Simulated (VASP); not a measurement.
Runs of VASP 6.6.1 on SbW2. It takes space group Fm-3m (No. 225, cubic). Conventional cell: a = 6.266 Å, b = 6.266 Å, c = 6.266 Å, α = 90.00°, β = 90.00°, γ = 90.00°. Around Sb (site symmetry m-3m) lie 8 W at 2.71 Å. W (site symmetry -43m) has 4 Sb at 2.71 Å as nearest neighbours. The cell comes from a database or a generator and needn't be the stable form of this composition.

| task | level | potentials or basis | cell | k mesh | cutoff (eV) | smearing | pressure (GPa) | V0 (Å³/atom) |
| --- | --- | --- | --- | --- | --- | --- | --- | --- |
| band structure | r2SCAN | VASP PAW PBE potentials, release 64 (Sb, W_sv) | as given | 5 × 5 × 5 | 520 | fermi-dirac 0.05 eV | (a) | - |
| relaxation of cell and atoms | LDA | VASP PAW LDA potentials, release 64 (Sb, W_sv) | relaxed | 7 × 7 × 7 | 600 | fermi-dirac 0.05 eV | 0.0 | 19.58 |
| relaxation of cell and atoms | optB88-vdW | VASP PAW PBE potentials, release 64 (Sb, W_sv) | relaxed | 7 × 7 × 7 | 600 | fermi-dirac 0.05 eV | 0.0 | 20.59 |
| relaxation of cell and atoms | PBE | VASP PAW PBE potentials, release 64 (Sb, W_sv) | relaxed | 7 × 7 × 7 | 600 | methfessel-paxton 0.1 eV | 0.0 | 20.52 |

Alike in all rows: no spin polarisation.

Problem. Estimate the missing entries.

Solution. (a) -1.9.

Caveats: the PAW data sets were made with another functional, which shifts forces and pressure a little (some runs).

Wall-clock times with 3 atoms in the input: PBE cell relaxation, 35 s; LDA cell relaxation, 56 s; optB88-vdW cell relaxation, 3 min; r2SCAN band structure, 6.5 min. They ran on one MPI rank of Intel Xeon 6975P-C (Granite Rapids) or Intel Xeon Platinum 8559C (Emerald Rapids). Launch command: `mpirun -np 1 vasp_std > vasp.out`. The times give a sense of scale, and aren't a controlled comparison. The hosts were shared, so the times are rough.

Follow-up:

The output of some of the VASP runs behind these results holds a warning:

```
Your highest band is occupied at some k-points! Unless you are
performing a calculation for an insulator or semiconductor, without
unoccupied bands, you have included TOO FEW BANDS!! Please increase
the parameter NBANDS in file INCAR to ensure that the highest band
is unoccupied at all k-points. It is always recommended to include
a few unoccupied bands to accelerate the convergence of
molecular-dynamics runs (even for insulators or semiconductors),
since the presence of unoccupied bands improves wavefunction
prediction and helps to suppress 'band-crossings'.
```

With so few bands the highest one wasn't always empty. A run without an empty band can't tell whether further states should be occupied, and if they should, its results are off.

Each run in the table below was done again with the change shown and all else as before. The warning no longer appears. No other runs are compared here.

| run | change | quantity | first run | second run |
| --- | --- | --- | --- | --- |
| SbW2, LDA, 7×7×7 mesh | NBANDS default → 28 | relaxed volume per atom (Å³) | 19.58 | 19.59 |
| SbW2, PBE, 7×7×7 mesh | NBANDS default → 28 | relaxed volume per atom (Å³) | 20.52 | 20.52 |
| SbW2, optB88-vdW, 7×7×7 mesh | NBANDS default → 28 | relaxed volume per atom (Å³) | 20.59 | 20.59 |

The values in the table hardly move, which could only be known by checking.

All runs used VASP 6.6.1, the later ones in a build with local bug fixes. The second runs took 50 s to 14 min each on one core of an Intel Xeon, on a shared host.
